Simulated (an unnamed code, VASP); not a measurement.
**Two plane-wave programs on Co**

File INCAR:

```
PREC = Accurate
ENCUT = 600
EDIFF = 1E-6
ISMEAR = -1
SIGMA = 0.1
LREAL = F
LASPH = T
NELM = 100
ALGO = Normal
ISIF = 3
LWAVE = F
LCHARG = F
GGA = B5
ALDAX = 1.0
AGGAX = 1.0
AGGAC = 1.0
ALDAC = 0.0
IBRION = 2
NSW = 80
EDIFFG = -0.01
```

Contents of KPOINTS:

```
regular mesh
0
Gamma
  14 14 4
```

File POSCAR:

```
Co
1.0
    2.5018845205      0.0000000000      0.0000000000
   -1.2509422603      2.1666955521      0.0000000000
    0.0000000000      0.0000000000      8.1711548441
Co
4
Direct
    0.0000000000      0.0000000000      0.0000000000
    0.0000000000      0.0000000000      0.5000000000
    0.3333333333      0.6666666667      0.2500000000
    0.6666666667      0.3333333333      0.7500000000
```

Input for the unnamed code:

```yaml
crystal:
  lattice:
    - [2.5018845205, 0.0, 0.0]
    - [-1.2509422603, 2.1666955521, 0.0]
    - [0.0, 0.0, 8.1711548441]
  atoms:
    - { symbol: Co, position: [0.0, 0.0, 0.0] }
    - { symbol: Co, position: [0.0, 0.0, 0.5] }
    - { symbol: Co, position: [0.3333333333, 0.6666666667, 0.25] }
    - { symbol: Co, position: [0.6666666667, 0.3333333333, 0.75] }
hamiltonian:
  xc: blyp
  pseudopotentials:
    kind: paw
    paw:
      Co: "pseudopotentials/Co.paw"
basis:
  ecutwfc: 420
  fft_grid_basis: typed
kpoints:
  mp_grid: { grid: [14, 14, 4], shift: [0, 0, 0] }
magnetization:
  spin_polarized: false
scf:
  occupations: { method: fermi_dirac, width: 0.1 }
relax:
  max_steps: 60
  f_tol: 0.01
  cell: {}
output:
  write_density: true
  write_potential: true
  elf: true
  volumetric_format: npy
```

Alike in both runs: task relaxation of cell and atoms; functional BLYP; k mesh 14 × 14 × 4; occupations fermi-dirac, width 0.1 eV; no spin polarisation.

|  | VASP | unnamed code |
| --- | --- | --- |
| version | VASP 6.6.1 | unnamed code |
| potentials or method | VASP PAW PBE potentials, release 64 (Co), cutoff 600 eV | plane waves (420 eV) with PAW, scalar-relativistic |
| valence electrons in the cell | 36 | 68 |

The unnamed code gave:

```
relaxed volume (Å³/atom)                                     : 10.82
relaxed cell length with the largest relative difference (Å) : 2.485
```

Task: Which values does VASP return?

Result: Relaxed volume (Å³/atom): 10.80; relaxed cell length with the largest relative difference (Å): 2.484.

VASP's potentials were made for PBE, not for BLYP. VASP's potentials hold 36 valence electrons a cell and the unnamed code's 68, so a difference there can come from the potentials and not from the codes.

Noted on VASP's run: too few bands were computed for a metal, which may touch its energy and stress.

Follow-up:

The output of the VASP run above holds a warning:

```
Your highest band is occupied at some k-points! Unless you are
performing a calculation for an insulator or semiconductor, without
unoccupied bands, you have included TOO FEW BANDS!! Please increase
the parameter NBANDS in file INCAR to ensure that the highest band
is unoccupied at all k-points. It is always recommended to include
a few unoccupied bands to accelerate the convergence of
molecular-dynamics runs (even for insulators or semiconductors),
since the presence of unoccupied bands improves wavefunction
prediction and helps to suppress 'band-crossings'.
```

With 22 bands the highest one wasn't always empty. A run without an empty band can't tell whether further states should be occupied, and if they should, its results are off.

The run was repeated with this line in the INCAR, and nothing else changed:

```
NBANDS = 31
```

The warning no longer appears.

|  | first run | second run |
| --- | --- | --- |
| relaxed volume per atom (Å³) | 10.80 | 10.80 |
| relaxed length of the first cell vector (Å) | 2.484 | 2.484 |

Here the values hardly move, which could only be known by checking.

Both runs used VASP 6.6.1, the later one in a build with local bug fixes.
